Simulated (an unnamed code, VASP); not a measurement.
**Sb in two plane-wave programs**

Wanted: the spread between two codes on one cell, functional and k mesh. The cell is taken from a series of runs on this material, whose earlier steps may have relaxed, scaled, displaced or heated it; both programs get it as it stands.

Main program and level: unnamed code; plane waves, with VASP 6.6.1 beside it; G0W0 gap at PBE.

## Step 1: The structure

The cell holds 2 atoms: 2 Sb. Cell: a = 4.128 Å, b = 4.253 Å, c = 26.500 Å, α = 90.0°, β = 90.0°, γ = 119.0°. Vacuum lies along c.

As a file:

```xyz
2
Lattice="4.1284 0.0000 0.0000 -2.0642 3.7183 0.0000 0.0000 0.0000 26.5000" Properties=species:S:1:pos:R:3
Sb    0.0000    2.4907   12.4526
Sb    2.0642    1.2276   14.0474
```

## Step 2: VASP: G0W0 gap, PBE

Quasiparticle shifts depend on high empty states and on the cores, so they are the hardest test of two PAW sets.

Lines of VASP's logs that name or quote its potential files are left out.

The run reads the wave functions of an earlier VASP run, which isn't shown here.

File INCAR:

```
SYSTEM = Sb
PREC = Accurate
ENCUT = 300
ISMEAR = 0
SIGMA = 0.01
LREAL = .FALSE.
GGA = PE
NBANDS = 432
ALGO = EVGW0
NELMGW = 1
ENCUTGW = 60
NOMEGA = 64
PRECFOCK = Fast
NBANDSGW = 24
LWAVE = .FALSE.
LCHARG = .FALSE.
```

File POSCAR:

```
Sb
1.0
    4.1283865035      0.0000000000      0.0000000000
   -2.0641932518      3.7182990922      0.0000000000
    0.0000000000      0.0000000000     26.5000000000
Sb
2
Direct
    0.3349231482      0.6698462965      0.4699086021
    0.6650768518      0.3301537035      0.5300913979
```

File KPOINTS:

```
Automatic mesh
0
Gamma
6 6 1
0 0 0
```

PAW data sets: Sb_d_GW (PBE family, release 64).

Started as:

```console
mpirun -np 8 vasp_std
```

Numbers of over 12 decimals in the logs are rounded to 6 here.

The program printed:

```text
[banner, memory and clock lines left out]
running    8 mpi-ranks, on    1 nodes
 distrk:  each k-point on    8 cores,    1 groups
 distr:  one band on    1 cores,    8 groups

 POSCAR found type information on POSCAR Sb
 POSCAR found :  1 types and       2 ions
|                                                                             |
|           W    W    AA    RRRRR   N    N  II  N    N   GGGG   !!!           |
|           W    W   A  A   R    R  NN   N  II  NN   N  G    G  !!!           |
|           W    W  A    A  R    R  N N  N  II  N N  N  G       !!!           |
|           W WW W  AAAAAA  RRRRR   N  N N  II  N  N N  G  GGG   !            |
|           WW  WW  A    A  R   R   N   NN  II  N   NN  G    G                |
|           W    W  A    A  R    R  N    N  II  N    N   GGGG   !!!           |
|                                                                             |
|     For optimal performance we recommend to set                             |
|       NCORE = 2 up to number-of-cores-per-socket                            |
|     NCORE specifies how many cores store one orbital (NPAR=cpu/NCORE).      |
|     This setting can greatly improve the performance of VASP for DFT.       |
|     The default, NCORE=1 might be grossly inefficient on modern             |
|     multi-core architectures or massively parallel machines. Do your [...]  |
|     Unfortunately you need to use the default for GW and RPA                |
|     calculations (for HF NCORE is supported but not extensively tested      |
|     yet).                                                                   |
|                                                                             |

|                                                                             |
|           W    W    AA    RRRRR   N    N  II  N    N   GGGG   !!!           |
|           W    W   A  A   R    R  NN   N  II  NN   N  G    G  !!!           |
|           W    W  A    A  R    R  N N  N  II  N N  N  G       !!!           |
|           W WW W  AAAAAA  RRRRR   N  N N  II  N  N N  G  GGG   !            |
|           WW  WW  A    A  R   R   N   NN  II  N   NN  G    G                |
|           W    W  A    A  R    R  N    N  II  N    N   GGGG   !!!           |
|                                                                             |
|     The default for ENCUTGWSOFT is different in this version of VASP.       |
|     please manually set ENCUTGWSOFT =60 in the INCAR file.                  |
|                                                                             |

 LDA part: xc-table for (Slater+PW92), standard interpolation
 found WAVECAR, reading the header
 POSCAR, INCAR and KPOINTS ok, starting setup
 FFT: planning ... GRIDC
 FFT: planning ... GRID_SOFT
 FFT: planning ... GRID
 reading WAVECAR
 the WAVECAR file was read successfully
 initial charge from wavefunction

 The Fermi energy was updated, please check that it is located mid-gap
 values below the HOMO (VB) or above the LUMO (CB) will cause erroneous energies
 E-fermi :  -2.8866

 calculate exact exchange contribution
 the WAVEDER file was read successfully
energies w=
    0.000    0.000    0.536    0.000    1.070    0.000    1.602    0.000
    2.131    0.000    2.656    0.000    3.176    0.000    3.690    0.000
    4.199    0.000    4.700    0.000    5.196    0.000    5.684    0.000
    6.166    0.000    6.642    0.000    7.112    0.000    7.577    0.000
    8.036    0.000    8.491    0.000    8.942    0.000    9.390    0.000
    9.836    0.000   10.281    0.000   10.725    0.000   11.169    0.000
   11.615    0.000   12.062    0.000   12.514    0.000   12.969    0.000
   13.430    0.000   13.899    0.000   14.375    0.000   14.862    0.000
   15.360    0.000   15.871    0.000   16.398    0.000   16.941    0.000
   17.505    0.000   18.091    0.000   18.702    0.000   19.343    0.000
   20.015    0.000   20.726    0.000   21.478    0.000   22.278    0.000
   23.134    0.000   24.053    0.000   25.044    0.000   26.120    0.000
   27.293    0.000   28.582    0.000   30.004    0.000   31.587    0.000
   33.361    0.000   35.367    0.000   37.655    0.000   40.292    0.000
   43.367    0.000   47.002    0.000   51.365    0.000   56.700    0.000
   63.369    0.000   71.938    0.000   83.346    0.000   99.259    0.000
 responsefunction array rank=     456
 LDA part: xc-table for (Slater+PW92), standard interpolation

 allocating   8 responsefunctions rank=   456
 shmem allocating  64 responsefunctions rank=   456
 response function shared by NCSHMEM nodes    1
 Doing            8  frequencies on each core in blocks of           64
NQ=   1    0.0000    0.0000    0.0000,
|.........|.........|.........|.........|.........|.........|.........|.........
 performed        719000 updates of chi_q(r,r)
 total number of BLAS operations       1192.34 Gflops
NQ=   2    0.1667    0.0000    0.0000,
|.........|.........|.........|.........|.........|.........|.........|.........
 performed       1915000 updates of chi_q(r,r)
 total number of BLAS operations       3054.47 Gflops
NQ=   3    0.3333    0.0000    0.0000,
|.........|.........|.........|.........|.........|.........|.........|.........
 performed       3111000 updates of chi_q(r,r)
 total number of BLAS operations       4775.80 Gflops
NQ=   4    0.5000    0.0000    0.0000,
|.........|.........|.........|.........|.........|.........|.........|.........
 performed       3976000 updates of chi_q(r,r)
 total number of BLAS operations       6019.96 Gflops
NQ=   5    0.0000    0.1667    0.0000,
|.........|.........|.........|.........|.........|.........|.........|.........
 performed       4924000 updates of chi_q(r,r)
 total number of BLAS operations       7468.31 Gflops
NQ=   6    0.1667    0.1667    0.0000,
|.........|.........|.........|.........|.........|.........|.........|.........
 performed       6120000 updates of chi_q(r,r)
 total number of BLAS operations       9214.08 Gflops
NQ=   7    0.3333    0.1667    0.0000,
|.........|.........|.........|.........|.........|.........|.........|.........
 performed       7316000 updates of chi_q(r,r)
 total number of BLAS operations      10943.54 Gflops
NQ=   8    0.5000    0.1667    0.0000,
|.........|.........|.........|.........|.........|.........|.........|.........
 performed       8512000 updates of chi_q(r,r)
 total number of BLAS operations      12664.87 Gflops
NQ=   9   -0.3333    0.1667    0.0000,
|.........|.........|.........|.........|.........|.........|.........|.........
 performed       9439000 updates of chi_q(r,r)
 total number of BLAS operations      13979.69 Gflops
NQ=  10    0.0000    0.3333    0.0000,
|.........|.........|.........|.........|.........|.........|.........|.........
 performed      10387000 updates of chi_q(r,r)
 total number of BLAS operations      15388.54 Gflops
NQ=  11    0.1667    0.3333    0.0000,
|.........|.........|.........|.........|.........|.........|.........|.........
 performed      11583000 updates of chi_q(r,r)
 total number of BLAS operations      17158.93 Gflops
NQ=  12    0.3333    0.3333    0.0000,
|.........|.........|.........|.........|.........|.........|.........|.........
 performed      12510000 updates of chi_q(r,r)
 total number of BLAS operations      18517.85 Gflops
NQ=  13    0.0000    0.5000    0.0000,
|.........|.........|.........|.........|.........|.........|.........|.........
 performed      13229000 updates of chi_q(r,r)
 total number of BLAS operations      19563.04 Gflops
 resolving degeneracies of screened two electron integrals

 calculate QP shifts <psi_nk| G(iteration)W_0 |psi_nk>: iteration 1
 entering main loop
```

Parts of OUTCAR (step 2):

```text
ion  position               nearest neighbor table
   1  0.335  0.670  0.470-   2 2.90   2 2.90   2 2.93
   2  0.665  0.330  0.530-   1 2.90   1 2.90   1 2.93

  LATTYP: Found a base centered orthorhombic cell.
 ALAT       =     4.1283865035
 B/A-ratio  =     1.8013328399
 C/A-ratio  =     6.4189726368

 Subroutine GETGRP returns: Found  4 space group operations
 (whereof  4 operations were pure point group operations)

The static configuration has the point symmetry C_2h.

 Found     13 irreducible k-points:

   k-points           NKPTS =     13   k-points in BZ     NKDIM =     36   number of bands    NBANDS=    432

   dimension x,y,z NGX =    24 NGY =   24 NGZ =  150
   dimension x,y,z NGXF=    48 NGYF=   48 NGZF=  300

   ENCUT  =  300.0 eV  22.05 Ry    4.70 a.u.   5.83  6.01 37.43*2*pi/ulx,y,z

   NELECT =      30.0000    total number of electrons

  energy-cutoff  :      300.00
  volume of cell :      406.79
      direct lattice vectors                 reciprocal lattice vectors
     4.128386503  0.000000000  0.000000000     0.242225383  0.134470086  0.000000000
    -2.064193252  3.718299092  0.000000000     0.000000000  0.268940173  0.000000000
     0.000000000  0.000000000 26.500000000     0.000000000  0.000000000  0.037735849

 k-points in reciprocal lattice and weights: Automatic mesh
   0.00000000  0.00000000  0.00000000       0.028
   0.16666667  0.00000000  0.00000000       0.111
   0.33333333  0.00000000  0.00000000       0.111
   0.50000000  0.00000000  0.00000000       0.056
   0.00000000  0.16666667  0.00000000       0.056
   0.16666667  0.16666667  0.00000000       0.111
   0.33333333  0.16666667  0.00000000       0.111
   0.50000000  0.16666667  0.00000000       0.111
  -0.33333333  0.16666667  0.00000000       0.056
   0.00000000  0.33333333  0.00000000       0.056
   0.16666667  0.33333333  0.00000000       0.111
   0.33333333  0.33333333  0.00000000       0.056
   0.00000000  0.50000000  0.00000000       0.028

 E-fermi :  -2.8866

 QP shifts <psi_nk| G(iteration)W_0 |psi_nk>: iteration 1
 for sc-GW calculations column KS-energies equals QP-energies in previous step
 and V_xc(KS)=  KS-energies - (<T + V_ion + V_H > + <T+V_H+V_ion>^1  + <V_x>^1)
 k-point   1 :       0.0000    0.0000    0.0000
  band No.  KS-energies  QP-energies   sigma(KS)   V_xc(KS)     V^pw_x(r,r')   Z            occupation Imag(sigma)
    ...
     12      -9.6483     -10.0335     -11.9457     -11.3900     -15.2308       0.6933       2.0000       0.7141
     13      -3.8885      -4.4830     -10.7854      -9.9767     -11.4706       0.7352       2.0000       0.0803
     14      -3.7756      -4.3065     -11.2704     -10.5565     -11.8042       0.7436       2.0000       0.0659
     15      -3.5285      -3.9789     -12.0014     -11.4020     -12.4332       0.7513       2.0000       0.0542
     16      -2.2446      -1.5808      -9.1789     -10.0508      -6.5144       0.7613       0.0000      -0.1044
     17      -0.8874      -0.1984      -9.6460     -10.5862      -6.6719       0.7328       0.0000      -0.1463
     18      -0.7485      -0.0513      -9.7341     -10.6934      -6.7021       0.7268       0.0000      -0.1565
     19       0.9050       0.8696      -2.4265      -2.3844      -0.7974       0.8408       0.0000      -0.0923
    ...

 k-point   2 :       0.1667    0.0000    0.0000
  band No.  KS-energies  QP-energies   sigma(KS)   V_xc(KS)     V^pw_x(r,r')   Z            occupation Imag(sigma)
    ...
     12      -9.7173     -10.0783     -12.2102     -11.6873     -15.4566       0.6905       2.0000       0.6740
     13      -5.2356      -5.8035     -11.1320     -10.3519     -12.1377       0.7280       2.0000       0.1183
     14      -4.2547      -4.7541     -11.7444     -11.0734     -12.3746       0.7442       2.0000       0.0702
     15      -3.7907      -4.4161     -10.4958      -9.6419     -11.2190       0.7324       2.0000       0.0842
     16      -1.8698      -1.2749      -8.9459      -9.7388      -6.2613       0.7503       0.0000      -0.1149
     17      -0.5475       0.1480      -9.5567     -10.5093      -6.4802       0.7302       0.0000      -0.1655
     18      -0.2222       0.4733      -9.3850     -10.3371      -6.2492       0.7306       0.0000      -0.1751
     19       1.2213       1.2101      -2.6363      -2.6230      -0.9088       0.8364       0.0000      -0.1029
    ...

 k-point   3 :       0.3333    0.0000    0.0000
  band No.  KS-energies  QP-energies   sigma(KS)   V_xc(KS)     V^pw_x(r,r')   Z            occupation Imag(sigma)
    ...
     12     -10.3473     -10.6977     -12.5477     -12.0395     -15.9861       0.6894       2.0000       0.6705
     13      -6.2982      -6.9472     -10.7139      -9.7919     -12.4056       0.7039       2.0000       0.2169
     14      -4.9440      -5.4931     -11.6051     -10.8548     -12.5466       0.7319       2.0000       0.0952
     15      -4.1862      -4.7556     -11.0390     -10.2568     -11.8167       0.7280       2.0000       0.0934
     16      -2.2290      -1.7465      -8.3862      -9.0268      -5.8756       0.7532       0.0000      -0.1048
     17      -0.3842       0.1546      -8.2272      -8.9562      -5.0818       0.7391       0.0000      -0.1680
     18      -0.0489       0.6452      -9.4716     -10.4375      -6.2010       0.7186       0.0000      -0.1957
     19       1.9932       2.1176      -3.7851      -3.9387      -1.5451       0.8096       0.0000      -0.1555
    ...

 k-point   4 :       0.5000    0.0000    0.0000
  band No.  KS-energies  QP-energies   sigma(KS)   V_xc(KS)     V^pw_x(r,r')   Z            occupation Imag(sigma)
    ...
     12     -11.2080     -11.6239     -12.4012     -11.8059     -16.2367       0.6986       2.0000       0.7772
     13      -6.2637      -6.8808     -10.9040     -10.0281     -12.5580       0.7046       2.0000       0.2167
     14      -5.2188      -5.7872     -11.5518     -10.7713     -12.6274       0.7283       2.0000       0.1069
     15      -4.7469      -5.3593     -10.8299      -9.9789     -11.8300       0.7196       2.0000       0.1192
     16      -1.9980      -1.4751      -8.6371      -9.3309      -5.9168       0.7537       0.0000      -0.1143
     17      -0.8472      -0.3624      -7.9848      -8.6385      -5.1491       0.7415       0.0000      -0.1467
     18      -0.0454       0.6387      -9.3596     -10.3137      -6.0892       0.7171       0.0000      -0.1952
     19       1.7824       2.0293      -5.7531      -6.0744      -2.6936       0.7684       0.0000      -0.1980
    ...

[... 4 further parts left out ...]
```

## Correction: the frequency grid was too coarse

VASP gave no warning about it, but the frequency grid of VASP's run of step 2 is coarse. The input set NOMEGA = 64 and nothing else about the grid, which reaches 99 eV with a spacing of 0.45 eV near 10 eV. A coarse grid also brings a wide broadening, because the default CSHIFT goes as OMEGAMAX/NOMEGA, and that shifts the quasiparticle levels.

The cure is more frequencies, with the end of the grid's dense part (OMEGAMAX) set by hand. CSHIFT is fixed as well, or the broadening would change with every grid. After a fresh ground state and empty bands, the GW step runs with these changes:

```diff
-NOMEGA = 64
+NOMEGA = 384
+MAXMEM = 1400
+OMEGAMAX = 30
+CSHIFT = 0.2
```

MAXMEM only caps each rank's memory. Started by `mpirun -np 16 vasp_std`, it gives these band edges in OUTCAR:

```text
 k-point   1 :       0.0000    0.0000    0.0000
  band No.  KS-energies  QP-energies   sigma(KS)   V_xc(KS)     V^pw_x(r,r')   Z            occupation Imag(sigma)
    ...
     15      -3.5285      -3.9506     -11.9665     -11.4020     -12.4332       0.7478       2.0000      -0.0071
    ...
 k-point   3 :       0.3333    0.0000    0.0000
  band No.  KS-energies  QP-energies   sigma(KS)   V_xc(KS)     V^pw_x(r,r')   Z            occupation Imag(sigma)
    ...
     16      -2.2290      -1.7738      -8.4192      -9.0268      -5.8756       0.7491       0.0000      -0.0675
```

One finer run alone wouldn't show convergence, so it is part of a series:

| run | NOMEGA | OMEGAMAX (eV) | CSHIFT (eV) | spacing near 10 eV (eV) | gap (eV) |
| --- | --- | --- | --- | --- | --- |
| first run | 64 | default | default | 0.45 | 2.232 |
| the same again | 64 | default | default | 0.45 | 2.232 |
| test | 192 | 30 | 0.4 | 0.27 | 2.220 |
| test | 192 | 30 | 0.2 | 0.27 | 2.175 |
| rerun | 384 | 30 | 0.2 | 0.14 | 2.177 |
| test | 384 | 30 | 0.1 | 0.14 | 2.164 |

Doubling the grid from 192 to 384 points moves the gap by 2 meV. Halving the broadening from 0.4 to 0.2 eV moves it by 45 meV, and halving it again by 13 meV. So the frequency integration is now good to about 0.03 eV. The first run was on 8 MPI ranks of Intel Xeon 6975P-C (Granite Rapids), shared host. The new runs used another build of VASP 6.6.1, on 16 MPI ranks of AMD EPYC (Zen 3) in a virtual machine, shared host.

The quasiparticle gap on this mesh is 2.18 eV, not 2.23 eV: the first grid put it 0.06 eV (3 %) too high. The smallest direct gap goes from 2.40 to 2.34 eV. Any other number that rests on VASP's first quasiparticle levels is still that of the coarse grid. Convergence in the bands, the response cutoff and the k mesh is a separate matter, which this test doesn't settle.

(Continued in part 2 of 2.)

[Lines on the potential files, build, host, timing and source positions are cut from VASP's logs without a mark.]

[Logs are printed without paths, hosts, clocks, repeated set-up lines and the standing remarks that a program may print on its own settings, such as how far it seeks lower states.]

[Hosts, paths, dates, database ids (printed as entryN), source tags and the programs' standing remarks are cut or masked in the printed files.]
